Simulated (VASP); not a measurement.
# MgI2 (Fm-3m) in VASP: dielectric tensor with r2SCAN

Aim: the dielectric tensor of MgI2 with r2SCAN.

All numbers are computed with VASP 6.6.1; they aren't measurements. Logs are shortened: lines on timing, memory, paths and dates and some standing lists are left out, and cuts for length are marked.

## Step 1: The cell of the first run

The structure is cubic, space group Fm-3m (No. 225). Conventional cell: a = 7.511 Å, b = 7.511 Å, c = 7.511 Å, α = 90.00°, β = 90.00°, γ = 90.00°. Within 4.3 Å of Mg (site symmetry m-3m) lie 8 I at 3.25 Å. Within 4.3 Å of I (site symmetry -43m) lie 4 Mg at 3.25 Å and 6 I at 3.76 Å.

## Step 2: Dielectric tensor, r2SCAN

INCAR reads:

```
PREC = Accurate ; ENCUT = 520
EDIFF = 1E-8 ; ISMEAR = 0
SIGMA = 0.01 ; LREAL = False
LASPH = True ; NELM = 60
ALGO = Normal ; ISIF = 2
LWAVE = False ; LCHARG = False
METAGGA = R2SCAN ; LMIXTAU = True
LCALCEPS = True
```

KPOINTS reads:

```
Automatic mesh
0
Gamma
  6 6 6
```

POSCAR reads:

```
MgI2
1.0
    0.0000000000      3.7557205824      3.7557205824
    3.7557205824      0.0000000000      3.7557205824
    3.7557205824      3.7557205824      0.0000000000
Mg I
1 2
Direct
    0.0000000000      0.0000000000      0.0000000000
    0.2500000000      0.2500000000      0.2500000000
    0.7500000000      0.7500000000      0.7500000000
```

Potentials or basis: VASP PAW PBE potentials, release 64 (Mg, I).

The run is started by

```console
$ cat potpaw_PBE.64/Mg/POTCAR potpaw_PBE.64/I/POTCAR > POTCAR
$ mpirun -np 1 vasp_std > vasp.out
```

OUTCAR:

```text
PREC = Accurate
   ENCUT = 520
   EDIFF = 1E-8
   ISMEAR = 0
   LREAL = False
   LASPH = True
   NELM = 60
   ISIF = 2
   METAGGA = R2SCAN

 ion  position               nearest neighbor table
   1  0.000  0.000  0.000-   3 3.25   3 3.25   3 3.25   2 3.25   3 3.25   2 3.25   2 3.25   2 3.25

   2  0.250  0.250  0.250-   1 3.25   1 3.25   1 3.25   1 3.25
   3  0.750  0.750  0.750-   1 3.25   1 3.25   1 3.25   1 3.25

  LATTYP: Found a face centered cubic cell.
 ALAT       =     7.5114411648

  Lattice vectors:

 A1 = (   0.0000000000,   3.7557205824,   3.7557205824)
 A2 = (   3.7557205824,   0.0000000000,   3.7557205824)
 A3 = (   3.7557205824,   3.7557205824,   0.0000000000)

Analysis of symmetry for initial positions (statically):
=====================================================================
 Subroutine PRICEL returns:
 Original cell was already a primitive cell.

 Routine SETGRP: Setting up the symmetry group for a
 face centered cubic supercell.

 Subroutine GETGRP returns: Found 48 space group operations
 (whereof 48 operations were pure point group operations)
 out of a pool of 48 trial point group operations.

The static configuration has the point symmetry O_h .

Analysis of symmetry for dynamics (positions and initial velocities):
=====================================================================
 Subroutine PRICEL returns:
 Original cell was already a primitive cell.

 Routine SETGRP: Setting up the symmetry group for a
 face centered cubic supercell.

 Subroutine GETGRP returns: Found 48 space group operations
 (whereof 48 operations were pure point group operations)
 out of a pool of 48 trial point group operations.

The dynamic configuration has the point symmetry O_h .

 Subroutine INISYM returns: Found 48 space group operations
 (whereof 48 operations are pure point group operations),
 and found     1 'primitive' translations

----------------------------------------------------------------------------------------

                                     Primitive cell

  volume of cell :     105.9522

  direct lattice vectors                    reciprocal lattice vectors
     0.000000000  3.755720582  3.755720582    -0.133130245  0.133130245  0.133130245
     3.755720582  0.000000000  3.755720582     0.133130245 -0.133130245  0.133130245
     3.755720582  3.755720582  0.000000000     0.133130245  0.133130245 -0.133130245

  length of vectors
     5.311390984  5.311390984  5.311390984     0.230588348  0.230588348  0.230588348

  position of ions in fractional coordinates (direct lattice)
     0.000000000  0.000000000  0.000000000
     0.250000000  0.250000000  0.250000000
     0.750000000  0.750000000  0.750000000

  ion indices of the primitive-cell ions
   primitive index   ion index
                 1           1
                 2           2
                 3           3

----------------------------------------------------------------------------------------

 KPOINTS: Automatic mesh

Automatic generation of k-mesh.
 Grid dimensions read from file:
 generate k-points for:    6    6    6

 Generating k-lattice:

  Cartesian coordinates                     Fractional coordinates (reciprocal lattice)
    -0.022188374  0.022188374  0.022188374     0.166666667  0.000000000  0.000000000
     0.022188374 -0.022188374  0.022188374     0.000000000  0.166666667  0.000000000
     0.022188374  0.022188374 -0.022188374     0.000000000  0.000000000  0.166666667

  Length of vectors
     0.038431391  0.038431391  0.038431391

  Shift w.r.t. Gamma in fractional coordinates (k-lattice)
     0.000000000  0.000000000  0.000000000

 Subroutine IBZKPT returns following result:
 ===========================================

 Found     16 irreducible k-points:

 Following reciprocal coordinates:
            Coordinates               Weight
  0.000000  0.000000  0.000000      1.000000
  0.166667  0.000000  0.000000      8.000000
  0.333333  0.000000  0.000000      8.000000
  0.500000  0.000000  0.000000      4.000000
  0.166667  0.166667  0.000000      6.000000
  0.333333  0.166667  0.000000     24.000000
[... 8 lines left out ...]
 -0.333333  0.333333  0.166667     24.000000
 -0.333333  0.500000  0.166667     12.000000
   k-points           NKPTS =     16   k-points in BZ     NKDIM =     16   number of bands    NBANDS=     12
   number of dos      NEDOS =    301   number of ions     NIONS =      3
   total plane-waves  NPLWV =  64000
   dimension x,y,z NGX =    40 NGY =   40 NGZ =   40
   dimension x,y,z NGXF=    80 NGYF=   80 NGZF=   80
   ions per type =               1   2
   NGX,Y,Z   is equivalent  to a cutoff of  12.52, 12.52, 12.52 a.u.
   NGXF,Y,Z  is equivalent  to a cutoff of  25.04, 25.04, 25.04 a.u.
 SYSTEM =  unknown system
   PREC   = accura    normal or accurate (medium, high low for compatibility)
   ISTART =      0    job   : 0-new  1-cont  2-samecut
   ICHARG =      2    charge: 1-file 2-atom 10-const
   ISPIN  =      1    spin polarized calculation?
   LNONCOLLINEAR =      F non collinear calculations
   LSORBIT =      F    spin-orbit coupling
   LASPH  =      T    aspherical Exc in radial PAW
   ENCUT  =  520.0 eV  38.22 Ry    6.18 a.u.   9.88  9.88  9.88*2*pi/ulx,y,z
   NELM   =     60;   NELMIN=  2; NELMDL= -5     # of ELM steps
   EDIFF  = 0.1E-07   stopping-criterion for ELM
   LREAL  =      F    real-space projection
   EDIFFG = 0.1E-06   stopping-criterion for IOM
   NSW    =      0    number of steps for IOM
   IBRION =     -1    ionic relax: 0-MD 1-quasi-New 2-CG
   NFREE  =      0    steps in history (QN), initial steepest desc. (CG)
   ISIF   =      2    stress and relaxation
   ISYM   =      2    0-nonsym 1-usesym 2-fastsym
   POTIM  = 0.5000    time-step for ionic-motion
   TEBEG  =    0.0;   TEEND  =   0.0 temperature during run
   PSTRESS=    0.0 pullay stress
   NELECT =      16.0000    total number of electrons
   NUPDOWN=      -1.0000    fix difference up-down
   EMIN   =  10.00;   EMAX   =-10.00  energy-range for DOS
   EFERMI =   0.00;   METHOD = LEGACY
   ISMEAR =     0;   SIGMA  =   0.01  broadening in eV -4-tet -1-fermi 0-gaus
   EFERMI_NEDOS =   21; number of points for ismear=-14 and -15
   IALGO  =     38    algorithm
   IMIX   =      4    mixing-type and parameters
     AMIX     =   0.40;   BMIX     =  1.00
     AMIX_MAG =   1.60;   BMIX_MAG =  1.00
  volume/ion in A,a.u.               =      35.32       238.33
  Fermi-wavevector in a.u.,A,eV,Ry     =   0.871789  1.647443 10.340654  0.760017
  Thomas-Fermi vector in A             =   1.990947
   LORBIT       =      0    0 simple, 1 ext, 2 COOP (PROOUT), +10 PAW based schemes
   METAGGA = R2SCAN    functional components
   LHFCALC =     F    Hartree Fock is set to
   AEXX    =    0.0000 exact exchange contribution
   IVDW    =     0    specifies the selected vdW correction
   LEPSILON=     F    determine dielectric tensor
   LRPA    =     F    only Hartree local field effects (RPA)
   LRPA       =     F
 non-spin polarized calculation
 Gauss-broadening in eV      SIGMA  =   0.01
  energy-cutoff  :      520.00
  volume of cell :      105.95
 maximum number of plane-waves:      2884
   NGX = 19   NGY = 19   NGZ = 19

 Total electronic dipole moment: p[elc]=(     0.00000    -0.00000    -0.00000 ) |e| Angst

 Total electronic dipole moment: p[elc]=(    -0.00000    -0.00000    -0.00000 ) |e| Angst

 number of electron      16.0000001 magnetization

 Free energy of the ion-electron system (eV)
  ---------------------------------------------------
  ext. energy  EPLUGINS =         0.00000000
  ---------------------------------------------------
  free energy    TOTEN  =       -55.45778790 eV

  energy without entropy =      -55.45778790  energy(sigma->0) =      -55.45778790

 E-fermi :   3.0920     XC(G=0):  -8.4834

 val. band max:        3.0486086158   @ k =   0.5000   0.5000   0.0000
 cond. band min:   10000.0000000000   @ k =   0.0000   0.0000   0.0000
 fundamental gap:   9996.9513913842
 Fermi energy:         3.0919942480

 k-point     1 :       0.0000    0.0000    0.0000
  band No.  band energies     occupation
      1     -10.3008      2.00000
      2      -8.6236      2.00000
      3      -0.0029      2.00000
      4      -0.0029      2.00000
      5      -0.0029      2.00000
      6       1.8966      2.00000
      7       1.8966      2.00000
      8       1.8968      2.00000
      9   10000.0000      0.00000
     10   10000.0000      0.00000
     11   10000.0000      0.00000
     12   10000.0000      0.00000

 k-point     2 :       0.1667    0.0000    0.0000
  band No.  band energies     occupation
      1     -10.1956      2.00000
      2      -8.7432      2.00000
      3      -0.0479      2.00000
      4       0.0503      2.00000
      5       0.0503      2.00000
      6       1.3208      2.00000
      7       1.6527      2.00000
      8       1.6528      2.00000
      9   10000.0000      0.00000
     10   10000.0000      0.00000
     11   10000.0000      0.00000
     12   10000.0000      0.00000

 k-point     3 :       0.3333    0.0000    0.0000
  band No.  band energies     occupation
      1      -9.9029      2.00000
      2      -9.0643      2.00000
      3      -0.1980      2.00000
      4       0.2306      2.00000
      5       0.2306      2.00000
      6       0.6820      2.00000
      7       1.1330      2.00000
      8       1.1330      2.00000
      9   10000.0000      0.00000
     10   10000.0000      0.00000
     11   10000.0000      0.00000
     12   10000.0000      0.00000
[... 286 lines left out ...]
 k-point    23 :       0.0000    0.1667    0.1667
  band No.  band energies     occupation
      1     -10.1661      2.00000
      2      -8.7675      2.00000
      3      -0.2423      2.00000
      4      -0.2423      2.00000
      5       0.5118      2.00000
      6       0.6150      2.00000
      7       2.0501      2.00000
      8       2.0502      2.00000
      9   10000.0000      0.00000
     10   10000.0000      0.00000
     11   10000.0000      0.00000
     12   10000.0000      0.00000

 k-point    24 :       0.0000    0.3333    0.1667
  band No.  band energies     occupation
      1      -9.9535      2.00000
      2      -8.9839      2.00000
      3      -0.5424      2.00000
      4      -0.3273      2.00000
      5      -0.1852      2.00000
      6       1.1732      2.00000
      7       1.7971      2.00000
      8       1.9280      2.00000
      9   10000.0000      0.00000
     10   10000.0000      0.00000
     11   10000.0000      0.00000
     12   10000.0000      0.00000

 [... further k-points ...]

------------------------ aborting loop because EDIFF is reached ----------------------------------------

            Ionic dipole moment: p[ion]=(     0.00000     0.00000     0.00000 ) |e| Angst

 Total electronic dipole moment: p[elc]=(     0.00000     0.00000     0.02148 ) |e| Angst

 MACROSCOPIC STATIC DIELECTRIC TENSOR (including local field effects)
 ------------------------------------------------------
           4.669174    -0.000000    -0.000000
          -0.000000     4.669174    -0.000000
           0.000000     0.000000     4.669174
 ------------------------------------------------------

 PIEZOELECTRIC TENSOR (including local field effects) (e Angst)
          XX          YY          ZZ          XY          YZ          ZX
  --------------------------------------------------------------------------------
  x     0.00000     0.00000     0.00000     0.00000     0.00000     0.00000
  y     0.00000     0.00000     0.00000     0.00000     0.00000     0.00000
  z     0.00000     0.00000     0.00000     0.00000     0.00000     0.00000

 PIEZOELECTRIC TENSOR (including local field effects) (C/m^2)
          XX          YY          ZZ          XY          YZ          ZX
  --------------------------------------------------------------------------------
  x     0.00000     0.00000     0.00000     0.00000     0.00000     0.00000
  y     0.00000     0.00000     0.00000     0.00000     0.00000     0.00000
  z     0.00000     0.00000     0.00000     0.00000     0.00000     0.00000

 BORN EFFECTIVE CHARGES (including local field effects) (in |e|, cummulative output)
 ---------------------------------------------------------------------------------
 ion    1
    1     2.90143    -0.00000    -0.00000
    2     0.00000     2.90143     0.00000
    3    -0.00000     0.00000     2.90143
 ion    2
    1    -1.45072     0.00000     0.00000
    2     0.00000    -1.45072     0.00000
    3    -0.00000    -0.00000    -1.45072
 ion    3
    1    -1.45072     0.00000    -0.00000
    2     0.00000    -1.45072     0.00000
    3    -0.00000     0.00000    -1.45072

  FORCE on cell =-STRESS in cart. coord.  units (eV):
  Direction    XX          YY          ZZ          XY          YZ          ZX
  --------------------------------------------------------------------------------------
  -------------------------------------------------------------------------------------
  Total       -0.0765548     -0.0765548     -0.0765548     -0.0000000      0.0000000     -0.0000000
  in kB       -1.1576385     -1.1576385     -1.1576385     -0.0000000      0.0000000     -0.0000000
  external PRESSURE =      -1.1576385 kB  Pullay stress =       0.0000000 kB

 VOLUME and BASIS-vectors are now :
 -----------------------------------------------------------------------------
  energy-cutoff  :      520.00
  volume of cell :      105.95
      direct lattice vectors                 reciprocal lattice vectors
     0.000000000  3.755720582  3.755720582    -0.133130245  0.133130245  0.133130245
     3.755720582  0.000000000  3.755720582     0.133130245 -0.133130245  0.133130245
     3.755720582  3.755720582  0.000000000     0.133130245  0.133130245 -0.133130245

 POSITION                                       TOTAL-FORCE (eV/Angst)
 -----------------------------------------------------------------------------------
      0.00000      0.00000      0.00000         0.000000      0.000000     -0.000000
      1.87786      1.87786      1.87786        -0.000000     -0.000000     -0.000000
      5.63358      5.63358      5.63358         0.000000      0.000000      0.000000
 -----------------------------------------------------------------------------------
    total drift:                                0.000000     -0.000000      0.000000

  FREE ENERGIE OF THE ION-ELECTRON SYSTEM (eV)
  ---------------------------------------------------
  free  energy   TOTEN  =       -55.4577878996 eV

  energy  without entropy=      -55.4577878995  energy(sigma->0) =      -55.45778790
```

It took 38 min on 1 thread of Intel Xeon Platinum 8488C (Sapphire Rapids), shared host; peak memory 0.57 GiB.

What came out:

| Item | Value |
| --- | --- |
| Band gap on the k mesh | 1.29 eV (least direct gap 1.51 eV) |
| Electronic dielectric tensor (diagonal) | 4.67 |
| Born charges (mean of the diagonal) | Mg +2.90; I -1.45 e |

Electronic dielectric tensor:
```
4.67 0.00 0.00
0.00 4.67 0.00
0.00 0.00 4.67
```

Born effective charge tensors (e):
atom 1, Mg
```
2.90 0.00 0.00
0.00 2.90 0.00
0.00 0.00 2.90
```
atom 2, I
```
-1.45  0.00  0.00
 0.00 -1.45  0.00
 0.00  0.00 -1.45
```
atom 3, I
```
-1.45  0.00  0.00
 0.00 -1.45  0.00
 0.00  0.00 -1.45
```

Dipole moments of the cell (e·Å, modulo the quantum; the electronic one includes what the last applied field induces): ionic 0.000, 0.000, 0.000; electronic 0.000, 0.000, 0.021

Caveat: the structure was generated, so it needn't be the stable form of MgI2; the PAW data sets were made with another functional, which shifts forces and pressure a little; spin-orbit coupling is left out, which moves the levels of the heavy elements. A k mesh can miss the band edges.

Where the log of VASP gives a gap of about 10000 eV, its empty bands hold a placeholder energy. The results here don't use that gap.

A field or a displacement lowers the symmetry, so a later listing in VASP's log can have more k points than the NKPTS at its start.

Refining the calculation:

There is a warning in the output of the VASP run above:

```
One or more components of EFIELD_PEAD are too large for comfort. In
all probability, you are too near to the onset of Zener tunneling.
Possible SOLUTIONS:
) Choose a smaller electric field.
) Use a less dense grid of k-points.
```

The finite field is too strong for this gap and k mesh. Near the onset of Zener tunnelling the polarised state is no longer stable, and the response needn't be linear. A weaker field also needs a tight EDIFF, as the signal shrinks with it.

The run was repeated with this line in the INCAR, all else as before:

```
EFIELD_PEAD = 0.002 0.002 0.002
```

The warning no longer appears.

|  | first run | second run |
| --- | --- | --- |
| electronic dielectric constant, mean of the diagonal | 4.67 | 4.68 |
| largest Born charge in size, mean of the diagonal (e) | 2.90 | 2.94 |

With the change the largest Born charge rises by 0.04 e. The weaker field's signal is nearer the noise of the electronic convergence, so the difference is a guide to the uncertainty rather than a correction.

Both runs used VASP 6.6.1, the later one in a build with local bug fixes that don't change this comparison. The second took 26 min on one core of an Intel Xeon 6975P-C, on a shared host.
